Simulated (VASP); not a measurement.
Set up this calculation in VASP 6.6.1, as the native input.

- Task: single point
- Functional: PBE
- Potentials or basis: VASP PAW PBE potentials, release 64 (Co, Fe)
- Cutoff: 400 eV
- k mesh: 1 × 1 × 1, shifted
- Occupations: fermi-dirac, width 0.1603 eV
- Spin: no spin polarisation
- Dipole correction: no
- Further INCAR settings: LREAL = Auto; ALGO = Normal; EDIFF = 1e-06; NBANDS = 122; ISYM = -1

The structure of FeCo2 lies in POSCAR:

```
FeCo2
1.0
    6.6850240000      0.0065990000     -0.1964700000
    0.0065990000      6.2934100000      0.0200570000
   -0.1964700000      0.0200570000      6.4451540000
Co Fe
16 8
Direct
    0.4566370407      0.4678904211      0.2472651548
    0.6269520647      0.3086196234      0.5285396266
    0.9050411252      0.2653736666      0.3155181133
    0.8462520807      0.9017121324      0.4623040048
    0.3376317831      0.8508025143      0.2907671361
    0.4881662002      0.7038293901      0.8513072469
    0.5927120301      0.1974738460     -0.0324666564
    0.8294568389      0.1263406839      0.7400753140
    0.5786911661      0.7114298823      0.5067697846
   -0.0021429199      1.0137644790      0.1582804548
    0.3016361931      0.0227438175      0.9390404465
    0.1701186337      0.6760075978     -0.0146377381
    0.7337493330      0.4504132108      0.8765011346
    0.4499857257      0.0165296327      0.6215679502
    0.8369107325      0.5904586598      0.1827188338
    0.1655882122      0.8310280092      0.6209453160
    0.6484064206      0.8961293190      0.1315724564
    0.2859436108      0.4540971604      0.6941440832
    0.8903783908      0.5728945537      0.5839896295
    0.0539350231      0.3609887015      0.9713904840
    0.1362615016      0.1623711494      0.6019641453
    0.1820347175      0.4838070191      0.3492955550
    0.8600884498      0.8047291263      0.8344191816
    0.3071141022      0.1806892322      0.2870286146
```

One way to write it, as run:

INCAR

```
PREC = Accurate
ENCUT = 400
EDIFF = 1E-6
ISMEAR = -1
SIGMA = 0.1603
LREAL = Auto
LASPH = True
NELM = 120
ALGO = Normal
ISIF = 2
LWAVE = False
LCHARG = False
GGA = PE
NBANDS = 122
ISYM = -1
GGA_COMPAT = False
```

KPOINTS

```
explicit points
1
Reciprocal
  0.25000000   0.25000000   0.25000000 1
```

Potentials or basis: VASP PAW PBE potentials, release 64 (Co, Fe).

Command:

```bash
$ cat potpaw_PBE.64/Co/POTCAR potpaw_PBE.64/Fe/POTCAR > POTCAR
$ mpirun -np 1 vasp_std > vasp.out
```

It gave:

```yaml
Pressure: 3.5 GPa
Largest_force: 5.153 eV/Å
```

Caveat: the highest band isn't always empty, so the run may have too few bands; the atoms stand as in a frame of molecular dynamics; the run has no spin polarisation.

Run time: 9.6 min on 1 thread of AMD EPYC 7571, with other jobs on the host, peak memory 0.25 GiB.

Refining the calculation:

There is a warning in the output of the VASP run above:

```
Your highest band is occupied at some k-points! Unless you are
performing a calculation for an insulator or semiconductor, without
unoccupied bands, you have included TOO FEW BANDS!! Please increase
the parameter NBANDS in file INCAR to ensure that the highest band
is unoccupied at all k-points. It is always recommended to include
a few unoccupied bands to accelerate the convergence of
molecular-dynamics runs (even for insulators or semiconductors),
since the presence of unoccupied bands improves wavefunction
prediction and helps to suppress 'band-crossings'.
```

With 122 bands the highest one wasn't always empty. A run without an empty band can't tell whether further states should be occupied, and if they should, its results are off.

The run was repeated with this line in the INCAR, and nothing else changed:

```
NBANDS = 171
```

The warning no longer appears.

|  | first run | second run |
| --- | --- | --- |
| pressure (GPa) | 3.52 | 3.58 |
| largest force on an atom (eV/Å) | 5.153 | 5.156 |

Here the values hardly move, which could only be known by checking.

Both runs used VASP 6.6.1, the later one in a build with local bug fixes. The second took 146 s on one core of an Intel Xeon 6975P-C, on a shared host.
